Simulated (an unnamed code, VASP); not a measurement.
**SnTeS: VASP beside the unnamed code**

Aim: how closely do two programs agree when they are given the same cell, functional and k mesh? The cell is taken from a series of runs on this material, whose earlier steps may have relaxed, scaled, displaced or heated it; both programs get it as it stands.

Calculated with the unnamed code; plane waves, with VASP 6.6.1 beside it; PBE.

## (1) Set-up

The cell holds 3 atoms: 1 Sn, 1 S and 1 Te. Its edges and angles: a = 3.896 Å, b = 3.896 Å, c = 30.000 Å, α = 90.0°, β = 90.0°, γ = 120.0°. Vacuum lies along c.

Structure file:

```xyz
3
Lattice="3.8959 0.0000 0.0000 -1.9480 3.3740 0.0000 0.0000 0.0000 30.0000" Properties=species:S:1:pos:R:3
Sn    0.0000    0.0000   10.1235
S     0.0000    2.2493   11.5447
Te    1.9480    1.1247    8.2318
```

## (2) VASP: zone-centre phonons, PBE

Second derivatives magnify differences that forces hide, and they need a tight electronic threshold.

Lines of VASP's logs that name or quote its potential files are left out.

File INCAR:

```
SYSTEM = SnTeS
PREC = Accurate
ENCUT = 500
EDIFF = 1E-08
NELM = 120
ISMEAR = 1
SIGMA = 0.15
LREAL = .FALSE.
ALGO = Normal
GGA = PE
NBANDS = 19
LORBIT = 11
LWAVE = .FALSE.
LCHARG = .FALSE.
ISIF = 2
LDIPOL = .TRUE.
IDIPOL = 3
DIPOL = 0.5 0.5 0.332
LVHAR = .TRUE.
IBRION = 8
LASPH = .TRUE.
GGA_COMPAT = .FALSE.
NELMDL = -8
KPAR = 2
```

File POSCAR:

```
SnTeS
1.0
    3.8959444070      0.0000000000      0.0000000000
   -1.9479722035      3.3739868282      0.0000000000
    0.0000000000      0.0000000000     30.0000000000
Sn S Te
1 1 1
Direct
    0.0000000000      0.0000000000      0.3374499335
    0.3333333333      0.6666666667      0.3848248903
    0.6666666667      0.3333333333      0.2743918429
```

File KPOINTS:

```
Automatic mesh
0
Gamma
12 12 1
0 0 0
```

The projector-augmented-wave data sets are Sn_d, S and Te (PBE family, release 64).

Run with:

```bash
mpirun -np 2 vasp_std
```

Numbers of over 12 decimals in the logs are rounded to 6 here.

Log:

```text
[banner, memory and clock lines left out]
running    2 mpi-ranks, on    1 nodes
 distrk:  each k-point on    1 cores,    2 groups
 distr:  one band on    1 cores,    1 groups

 POSCAR found type information on POSCAR SnS Te
 POSCAR found :  3 types and       3 ions
 LDA part: xc-table for (Slater+PW92), standard interpolation
 POSCAR, INCAR and KPOINTS ok, starting setup
 FFT: planning ... GRIDC
 FFT: planning ... GRID_SOFT
 FFT: planning ... GRID
 WAVECAR not read
 entering main loop
       N       E                     dE             d eps       ncg     rms          rms(c)
DAV:   1     0.168391833521E+03    0.16839E+03   -0.10110E+04   874   0.979E+02
DAV:   2     0.764349136913E+01   -0.16075E+03   -0.15698E+03   954   0.212E+02
DAV:   3    -0.112777714823E+02   -0.18921E+02   -0.18844E+02   943   0.839E+01
DAV:   4    -0.118521906383E+02   -0.57442E+00   -0.57359E+00  1043   0.173E+01
DAV:   5    -0.118676973920E+02   -0.15507E-01   -0.15505E-01  1113   0.262E+00
DAV:   6    -0.118678364847E+02   -0.13909E-03   -0.13909E-03  1030   0.230E-01
DAV:   7    -0.118678434512E+02   -0.69665E-05   -0.69667E-05  1113   0.466E-02
DAV:   8    -0.118678435450E+02   -0.93793E-07   -0.93634E-07  1046   0.561E-03    0.724E+00
DAV:   9    -0.115514885848E+02    0.31635E+00   -0.14765E+00   961   0.823E+00    0.474E+00
DAV:  10    -0.115683687170E+02   -0.16880E-01   -0.93243E-01   851   0.480E+00    0.183E+00
DAV:  11    -0.115357825383E+02    0.32586E-01   -0.41233E-01   854   0.268E+00    0.482E-01
DAV:  12    -0.115332049494E+02    0.25776E-02   -0.26734E-02   904   0.107E+00    0.387E-01
DAV:  13    -0.115334592258E+02   -0.25428E-03   -0.58396E-03   964   0.363E-01    0.251E-01
DAV:  14    -0.115332898619E+02    0.16936E-03   -0.39044E-03   921   0.282E-01    0.136E-01
[...]
DAV:  27    -0.115334214044E+02   -0.15537E-05   -0.35135E-08   720   0.545E-04    0.751E-04
DAV:  28    -0.115334219964E+02   -0.59197E-06   -0.72319E-09   821   0.381E-04    0.501E-04
DAV:  29    -0.115334222868E+02   -0.29038E-06   -0.31705E-09   740   0.221E-04    0.293E-04
DAV:  30    -0.115334223523E+02   -0.65483E-07   -0.84525E-11   814   0.122E-04    0.266E-04
DAV:  31    -0.115334224872E+02   -0.13498E-06   -0.96874E-10   661   0.120E-04    0.144E-04
DAV:  32    -0.115334225181E+02   -0.30905E-07    0.22329E-10   790   0.788E-05    0.124E-04
DAV:  33    -0.115334225365E+02   -0.18376E-07    0.30835E-10   725   0.419E-05    0.661E-05
DAV:  34    -0.115334225464E+02   -0.99044E-08    0.33231E-10   709   0.355E-05
   1 F= -.11533423E+02 E0= -.11533640E+02  d E =0.652771E-03
 Linear response reoptimize wavefunctions to high precision
DAV:   1    -0.115334225492E+02   -0.28213E-08    0.39794E-10   751   0.154E-05
DAV:   2    -0.115334225492E+02    0.30923E-10    0.41339E-10   535   0.524E-06
 Linear response DOF=           6
 Linear response progress:
  Degree of freedom:   1/  6
       N       E                     dE             d eps       ncg     rms          rms(c)
RMM:   1    -0.208887801116E+00   -0.20889E+00    0.67896E-01  3309   0.130E+01
RMM:   2    -0.214407387248E+00   -0.55196E-02   -0.14820E-02  5124   0.916E-01    0.891E-02
RMM:   3    -0.214310441172E+00    0.96946E-04   -0.12656E-03  5630   0.250E-01    0.484E-02
RMM:   4    -0.214054990774E+00    0.25545E-03   -0.14983E-04  5679   0.819E-02    0.207E-02
RMM:   5    -0.213941496907E+00    0.11349E-03   -0.14814E-05  5649   0.335E-02    0.564E-03
RMM:   6    -0.213947972826E+00   -0.64759E-05   -0.49691E-06  6328   0.127E-02    0.255E-03
RMM:   7    -0.213955721888E+00   -0.77491E-05   -0.12047E-06  6204   0.496E-03    0.534E-04
RMM:   8    -0.213957718216E+00   -0.19963E-05    0.22545E-07  6384   0.211E-03    0.153E-04
RMM:   9    -0.213958746790E+00   -0.10286E-05   -0.12532E-07  6378   0.929E-04    0.461E-05
[...]
RMM:  11    -0.229477648759E+00    0.33382E-05   -0.31472E-06  1511   0.542E-03    0.492E-03
RMM:  12    -0.229477191527E+00    0.45723E-06   -0.44775E-06  1435   0.621E-03    0.180E-03
RMM:  13    -0.229484712128E+00   -0.75206E-05   -0.11906E-06  1586   0.246E-03    0.132E-03
RMM:  14    -0.229495001274E+00   -0.10289E-04   -0.18604E-06  1464   0.290E-03    0.148E-03
RMM:  15    -0.229491929476E+00    0.30718E-05    0.67552E-08  1462   0.147E-03    0.223E-04
RMM:  16    -0.229491039356E+00    0.89012E-06   -0.48302E-07  1594   0.103E-03    0.292E-04
RMM:  17    -0.229491158213E+00   -0.11886E-06    0.14623E-07  1494   0.603E-04    0.402E-04
RMM:  18    -0.229488188725E+00    0.29695E-05   -0.19876E-07  1441   0.512E-04    0.185E-04
RMM:  19    -0.229487955821E+00    0.23290E-06   -0.28324E-08  1595   0.205E-04    0.907E-05
RMM:  20    -0.229487022689E+00    0.93313E-06   -0.24645E-08  1509   0.170E-04    0.477E-05
RMM:  21    -0.229486992826E+00    0.29862E-07   -0.68973E-09  1542   0.960E-05    0.381E-05
RMM:  22    -0.229486842352E+00    0.15047E-06   -0.73996E-09  1596   0.667E-05    0.760E-06
RMM:  23    -0.229486807262E+00    0.35090E-07   -0.25445E-08  1516   0.384E-05    0.681E-06
RMM:  24    -0.229486771613E+00    0.35648E-07    0.23147E-09  1476   0.266E-05    0.757E-06
RMM:  25    -0.229486796756E+00   -0.25143E-07   -0.70987E-09  1566   0.195E-05    0.399E-06
RMM:  26    -0.229486819227E+00   -0.22471E-07   -0.29976E-09  1513   0.138E-05    0.322E-06
[...]
RMM:   9    -0.102631304329E+00    0.61129E-06    0.10413E-06  6045   0.188E-04    0.477E-05
RMM:  10    -0.102631462915E+00   -0.15859E-06   -0.55479E-07  5721   0.102E-04    0.224E-05
RMM:  11    -0.102631687920E+00   -0.22501E-06    0.10617E-07  6201   0.432E-05    0.148E-05
RMM:  12    -0.102631673060E+00    0.14860E-07    0.25999E-07  6038   0.222E-05    0.325E-06
RMM:  13    -0.102631668642E+00    0.44183E-08   -0.31785E-08  6199   0.111E-05    0.801E-07
 first order change of Fermi-energy   0.69258E-04
 force on displaced ion       2 direction 1 :  -2.404  -0.001  -0.000
 Linear response progress:
  Degree of freedom:   4/  6
       N       E                     dE             d eps       ncg     rms          rms(c)
RMM:   1    -0.145817564123E+00   -0.14582E+00   -0.27137E-02  1601   0.207E+00
RMM:   2    -0.130340575264E+00    0.15477E-01   -0.11146E-02  1436   0.511E-01    0.212E-01
RMM:   3    -0.129116529324E+00    0.12240E-02   -0.50544E-03  1353   0.288E-01    0.170E-01
RMM:   4    -0.127719530325E+00    0.13970E-02   -0.77483E-04  1294   0.145E-01    0.610E-02
RMM:   5    -0.127814289067E+00   -0.94759E-04   -0.13961E-04  1386   0.588E-02    0.212E-02
RMM:   6    -0.127902094840E+00   -0.87806E-04   -0.98425E-06  1483   0.185E-02    0.127E-02
RMM:   7    -0.128022964440E+00   -0.12087E-03   -0.10067E-05  1458   0.124E-02    0.242E-03
RMM:   8    -0.128032046159E+00   -0.90817E-05   -0.10511E-06  1528   0.373E-03    0.189E-03
RMM:   9    -0.128072658950E+00   -0.40613E-04   -0.22886E-07  1325   0.323E-03    0.114E-03
RMM:  10    -0.128096079136E+00   -0.23420E-04   -0.13472E-06  1447   0.204E-03    0.726E-04
RMM:  11    -0.128112227166E+00   -0.16148E-04   -0.24394E-06  1325   0.200E-03    0.263E-04
RMM:  12    -0.128112194678E+00    0.32488E-07    0.54337E-07  1481   0.831E-04    0.155E-04
RMM:  13    -0.128114926856E+00   -0.27322E-05    0.23655E-06  1391   0.886E-04    0.981E-05
RMM:  14    -0.128113732863E+00    0.11940E-05    0.49042E-07  1405   0.396E-04    0.102E-04
[...]
RMM:  18    -0.128111158131E+00    0.14850E-06    0.10027E-07  1457   0.528E-05    0.942E-06
RMM:  19    -0.128111084613E+00    0.73518E-07    0.31071E-08  1484   0.326E-05    0.268E-06
RMM:  20    -0.128111127136E+00   -0.42523E-07   -0.14845E-08  1523   0.208E-05    0.999E-07
RMM:  21    -0.128111172566E+00   -0.45431E-07    0.17518E-09  1407   0.155E-05    0.108E-06
RMM:  22    -0.128111269452E+00   -0.96885E-07   -0.12831E-08  1355   0.155E-05    0.820E-07
RMM:  23    -0.128111323693E+00   -0.54242E-07   -0.58870E-09  1315   0.134E-05    0.503E-07
RMM:  24    -0.128111362391E+00   -0.38698E-07   -0.10661E-08  1209   0.131E-05    0.343E-07
RMM:  25    -0.128111367710E+00   -0.53188E-08   -0.13452E-08  1109   0.126E-05    0.124E-07
 first order change of Fermi-energy  -0.11661E+01
 force on displaced ion       2 direction 3 :   0.000  -0.000  -8.985
 Linear response progress:
  Degree of freedom:   5/  6
       N       E                     dE             d eps       ncg     rms          rms(c)
RMM:   1    -0.424993683053E-01   -0.42499E-01    0.24240E-02  6345   0.871E-01
RMM:   2    -0.423263517226E-01    0.17302E-03   -0.17798E-03  5000   0.223E-01    0.573E-02
RMM:   3    -0.424367844309E-01   -0.11043E-03   -0.11932E-04  5553   0.660E-02    0.359E-02
RMM:   4    -0.425648468432E-01   -0.12806E-03   -0.19625E-05  5570   0.291E-02    0.762E-03
RMM:   5    -0.425901992995E-01   -0.25352E-04   -0.12921E-06  6083   0.821E-03    0.263E-03
RMM:   6    -0.425887616281E-01    0.14377E-05   -0.28934E-07  5560   0.310E-03    0.370E-04
RMM:   7    -0.425898696591E-01   -0.11080E-05   -0.14819E-07  6005   0.862E-04    0.221E-04
RMM:   8    -0.425903378184E-01   -0.46816E-06    0.14779E-07  5758   0.307E-04    0.487E-05
RMM:   9    -0.425903881923E-01   -0.50374E-07    0.13271E-07  6251   0.106E-04    0.199E-05
RMM:  10    -0.425903602992E-01    0.27893E-07    0.56541E-08  5945   0.362E-05    0.764E-06
RMM:  11    -0.425903600560E-01    0.24315E-09    0.77745E-11  5990   0.173E-05    0.237E-06
 first order change of Fermi-energy  -0.34091E-04
 force on displaced ion       3 direction 1 :  -1.863  -0.000   0.000
 Linear response progress:
  Degree of freedom:   6/  6
       N       E                     dE             d eps       ncg     rms          rms(c)
RMM:   1    -0.809986393174E-01   -0.80999E-01    0.47556E-02  1556   0.148E+00
RMM:   2    -0.724455317030E-01    0.85531E-02   -0.86594E-03  1465   0.451E-01    0.203E-01
RMM:   3    -0.722443170065E-01    0.20121E-03   -0.54849E-03  1425   0.301E-01    0.179E-01
RMM:   4    -0.702087596271E-01    0.20356E-02   -0.73231E-04  1289   0.129E-01    0.613E-02
RMM:   5    -0.702262296935E-01   -0.17470E-04   -0.16440E-04  1421   0.587E-02    0.264E-02
RMM:   6    -0.702882962895E-01   -0.62067E-04   -0.98388E-06  1508   0.177E-02    0.158E-02
RMM:   7    -0.703930952023E-01   -0.10480E-03   -0.93906E-06  1391   0.126E-02    0.322E-03
RMM:   8    -0.704124367688E-01   -0.19342E-04   -0.17039E-06  1544   0.523E-03    0.215E-03
RMM:   9    -0.704649206341E-01   -0.52484E-04   -0.14130E-06  1417   0.366E-03    0.124E-03
RMM:  10    -0.704768568279E-01   -0.11936E-04   -0.34697E-07  1378   0.168E-03    0.776E-04
RMM:  11    -0.704959067112E-01   -0.19050E-04   -0.19194E-06  1390   0.203E-03    0.312E-04
RMM:  12    -0.704993021361E-01   -0.33954E-05   -0.95195E-08  1433   0.766E-04    0.212E-04
RMM:  13    -0.705005999495E-01   -0.12978E-05   -0.69501E-07  1511   0.102E-03    0.124E-04
RMM:  14    -0.705002534122E-01    0.34654E-06    0.67857E-07  1500   0.226E-04    0.912E-05
[...]
RMM:  19    -0.704968374560E-01    0.21144E-06   -0.20738E-08  1461   0.394E-05    0.507E-06
RMM:  20    -0.704968493770E-01   -0.11921E-07    0.27805E-08  1539   0.139E-05    0.243E-06
RMM:  21    -0.704968860853E-01   -0.36708E-07    0.57016E-09  1435   0.107E-05    0.140E-06
RMM:  22    -0.704969352158E-01   -0.49131E-07    0.35352E-09  1391   0.694E-06    0.117E-06
RMM:  23    -0.704970198912E-01   -0.84675E-07   -0.60476E-09  1384   0.631E-06    0.616E-07
RMM:  24    -0.704970595928E-01   -0.39702E-07   -0.21691E-09  1334   0.499E-06    0.630E-07
RMM:  25    -0.704970704935E-01   -0.10901E-07   -0.16801E-09  1028   0.388E-06    0.252E-07
RMM:  26    -0.704970750560E-01   -0.45625E-08    0.26032E-10   991   0.376E-06    0.942E-08
 first order change of Fermi-energy  -0.12563E+01
 force on displaced ion       3 direction 3 :  -0.000  -0.000  -5.971
 Linear response finished
```

Parts of OUTCAR (step 2):

```text
ion  position               nearest neighbor table
   1  0.000  0.000  0.337-   2 2.66   2 2.66   2 2.66   3 2.94   3 2.94   3 2.94
   2  0.333  0.667  0.385-   1 2.66   1 2.66   1 2.66
   3  0.667  0.333  0.274-   1 2.94   1 2.94   1 2.94

  LATTYP: Found a hexagonal cell.
 ALAT       =     3.8959444070
 C/A-ratio  =     7.7003152165

 Subroutine GETGRP returns: Found  6 space group operations
 (whereof  6 operations were pure point group operations)

The static configuration has the point symmetry C_3v.

 Found     19 irreducible k-points:

   k-points           NKPTS =     19   k-points in BZ     NKDIM =     19   number of bands    NBANDS=     19

   dimension x,y,z NGX =    28 NGY =   28 NGZ =  224
   dimension x,y,z NGXF=    56 NGYF=   56 NGZF=  448

   ENCUT  =  500.0 eV  36.75 Ry    6.06 a.u.   7.10  7.10 54.70*2*pi/ulx,y,z

   NELECT =      26.0000    total number of electrons

 k-points in reciprocal lattice and weights: Automatic mesh
   0.00000000  0.00000000  0.00000000       0.007
   0.08333333 -0.00000000  0.00000000       0.042
   0.16666667  0.00000000  0.00000000       0.042
   0.25000000 -0.00000000  0.00000000       0.042
   0.33333333  0.00000000  0.00000000       0.042
   0.41666667 -0.00000000  0.00000000       0.042
   0.50000000 -0.00000000  0.00000000       0.021
   0.08333333  0.08333333  0.00000000       0.042
   0.16666667  0.08333333  0.00000000       0.083
[...]
0.33333333  0.25000000  0.00000000       0.083
   0.33333333  0.33333333  0.00000000       0.014

 dipolmoment           0.000000      0.000000      0.049578 electrons x Angstroem

 average (electrostatic) potential at core
       1-110.3403       2 -94.4933       3 -96.9986

  Total       -0.0231200     -0.0231200      0.0047768      0.0000000      0.0000000      0.0000000
  in kB       -0.0939334     -0.0939334      0.0194073      0.0000000      0.0000000      0.0000000
  external PRESSURE =      -0.0561532 kB  Pullay stress =       0.0000000 kB

  energy-cutoff  :      500.00
  volume of cell :      394.35
      direct lattice vectors                 reciprocal lattice vectors
     3.895944407  0.000000000  0.000000000     0.256677174  0.148192635  0.000000000
    -1.947972203  3.373986828  0.000000000     0.000000000  0.296385271  0.000000000
     0.000000000  0.000000000 30.000000000     0.000000000  0.000000000  0.033333333

 POSITION                                       TOTAL-FORCE (eV/Angst)
 -----------------------------------------------------------------------------------
      0.00000      0.00000     10.12350        -0.000000     -0.000000      0.005850
     -0.00000      2.24932     11.54475        -0.000000      0.000000      0.003292
      1.94797      1.12466      8.23176         0.000000     -0.000000     -0.009142
 -----------------------------------------------------------------------------------
    total drift:                                0.000000     -0.000000     -0.001733

 Eigenvectors and eigenvalues of the dynamical matrix
 ----------------------------------------------------

   1 f  =    8.857407 THz    55.652730 2PiTHz  295.451298 cm-1    36.631276 meV
             X         Y         Z           dx          dy          dz
      0.000000  0.000000 10.123498    -0.000000    0.000000   -0.361393
     -0.000000  2.249325 11.544747    -0.000000    0.000000    0.931144
      1.947972  1.124662  8.231755     0.000000   -0.000000    0.048634

   2 f  =    4.721638 THz    29.666927 2PiTHz  157.496893 cm-1    19.527117 meV
             X         Y         Z           dx          dy          dz
      0.000000  0.000000 10.123498     0.000060   -0.452391   -0.000000
     -0.000000  2.249325 11.544747    -0.000118    0.891724    0.000000
      1.947972  1.124662  8.231755     0.000002   -0.013060    0.000000

   3 f  =    4.721638 THz    29.666927 2PiTHz  157.496893 cm-1    19.527117 meV
             X         Y         Z           dx          dy          dz
      0.000000  0.000000 10.123498     0.452391    0.000060    0.000000
     -0.000000  2.249325 11.544747    -0.891724   -0.000118    0.000000
      1.947972  1.124662  8.231755     0.013060    0.000002   -0.000000

   4 f  =    3.870251 THz    24.317503 2PiTHz  129.097672 cm-1    16.006064 meV
             X         Y         Z           dx          dy          dz
      0.000000  0.000000 10.123498    -0.000000   -0.000000    0.417823
     -0.000000  2.249325 11.544747    -0.000000   -0.000000    0.208352
      1.947972  1.124662  8.231755     0.000000    0.000000   -0.884315

   5 f  =    2.576120 THz    16.186239 2PiTHz   85.930110 cm-1    10.653971 meV
             X         Y         Z           dx          dy          dz
      0.000000  0.000000 10.123498    -0.000034   -0.611073    0.000000
     -0.000000  2.249325 11.544747    -0.000017   -0.299278    0.000000
      1.947972  1.124662  8.231755     0.000041    0.732818    0.000000

   6 f  =    2.576120 THz    16.186239 2PiTHz   85.930110 cm-1    10.653971 meV
             X         Y         Z           dx          dy          dz
      0.000000  0.000000 10.123498    -0.611073    0.000034    0.000000
     -0.000000  2.249325 11.544747    -0.299278    0.000017   -0.000000
      1.947972  1.124662  8.231755     0.732818   -0.000041    0.000000

   7 f/i=    0.013827 THz     0.086879 2PiTHz    0.461227 cm-1     0.057185 meV
             X         Y         Z           dx          dy          dz
      0.000000  0.000000 10.123498    -0.648102   -0.043545   -0.000000
     -0.000000  2.249325 11.544747    -0.338737   -0.022759    0.000000
      1.947972  1.124662  8.231755    -0.678769   -0.045606   -0.000000

   8 f/i=    0.013827 THz     0.086879 2PiTHz    0.461227 cm-1     0.057185 meV
             X         Y         Z           dx          dy          dz
      0.000000  0.000000 10.123498    -0.043545    0.648102    0.000000
     -0.000000  2.249325 11.544747    -0.022759    0.338737    0.000000
      1.947972  1.124662  8.231755    -0.045606    0.678769    0.000000

   9 f/i=    1.463891 THz     9.197902 2PiTHz   48.830164 cm-1     6.054166 meV
             X         Y         Z           dx          dy          dz
      0.000000  0.000000 10.123498    -0.000000   -0.000000    0.833558
     -0.000000  2.249325 11.544747    -0.000000   -0.000000    0.299265
      1.947972  1.124662  8.231755    -0.000000   -0.000000    0.464350

 ELASTIC MODULI CONTR FROM IONIC RELAXATION (kBar)
 Direction    XX          YY          ZZ          XY          YZ          ZX
 --------------------------------------------------------------------------------
 XX         -58.8600    -39.6087    -74.3492      0.0000     10.3711      0.0000
 YY         -39.6087    -58.8600    -74.3492     -0.0000    -10.3711      0.0000
 ZZ         -74.3492    -74.3492   -141.6565     -0.0000      0.0000      0.0000
 XY           0.0000     -0.0000     -0.0000     -9.6256     -0.0000     19.5099
 YZ          10.3711    -10.3711      0.0000     -0.0000    -28.0980     -0.0000
 ZX           0.0000      0.0000      0.0000     19.5099     -0.0000    -79.1241
 --------------------------------------------------------------------------------

 vacuum level on the upper side and lower side of the slab         2.650         1.968
```

Energies printed during the response cycles are not total energies of the cell.

## Going back: the dipole correction in a response run

The input of VASP's phonon run in step 2 combines linear response (IBRION = 8) with the dipole correction (LDIPOL). VASP doesn't warn of that, but in this version the combination can spoil the modes that move atoms along the normal. The modes show it: a free slab can be moved in any direction at no cost, so three of them must be zero, yet only two lie within 10 cm⁻¹ of zero.

The rerun leaves the dipole correction out. Changes to INCAR:

```diff
-LDIPOL = .TRUE.
-IDIPOL = 3
-DIPOL = 0.5 0.5 0.332
-LVHAR = .TRUE.
```

VASP rounds the bands to 24 for these ranks. The runs of the test:

| run | LDIPOL |
| --- | --- |
| first run | on |
| rerun | off |
| finite displacements | on |

The modes in cm⁻¹, with imaginary ones negative and each column sorted, so that a row need not be the same vibration throughout:

| no. | first run | rerun | finite displacements |
| --- | --- | --- | --- |
| 1 | -48.8 | -0.5 | -0.3 |
| 2 | -0.5 | -0.5 | -0.3 |
| 3 | -0.5 | -0.1 | -0.1 |
| 4 | 85.9 | 85.9 | 85.8 |
| 5 | 85.9 | 85.9 | 85.8 |
| 6 | 129.1 | 139.5 | 139.6 |
| 7 | 157.5 | 157.4 | 157.5 |
| 8 | 157.5 | 157.4 | 157.5 |
| 9 | 295.5 | 285.1 | 285.4 |

Finite displacements (IBRION = 6) are an independent check, and do work with the dipole correction. Row by row, the rerun and that check differ by at most 0.3 cm⁻¹. The first run was on 2 MPI ranks of AMD EPYC 7R43 (Zen 3), shared host. The new runs used another build of VASP 6.6.1, on 16 MPI ranks of AMD EPYC (Zen 4) in a virtual machine, shared host.

Row by row, the first run and the rerun differ most at no. 1 (-48.8 against -0.5 cm⁻¹), no. 6 (129.1 against 139.5 cm⁻¹) and no. 9 (295.5 against 285.1 cm⁻¹). The new values replace the first ones. The other numbers above are still those of the first settings.

[end of part 1 of 2]

[Lines on the potential files, build, host, timing and source positions are cut from VASP's logs without a mark.]

[Logs are printed without paths, hosts, clocks, repeated set-up lines and the standing remarks that a program may print on its own settings, such as how far it seeks lower states.]

[Hosts, paths, dates, database ids (printed as entryN), source tags and the programs' standing remarks are cut or masked in the printed files.]

[VASP runs that did not converge can be left out without a line of their own.]
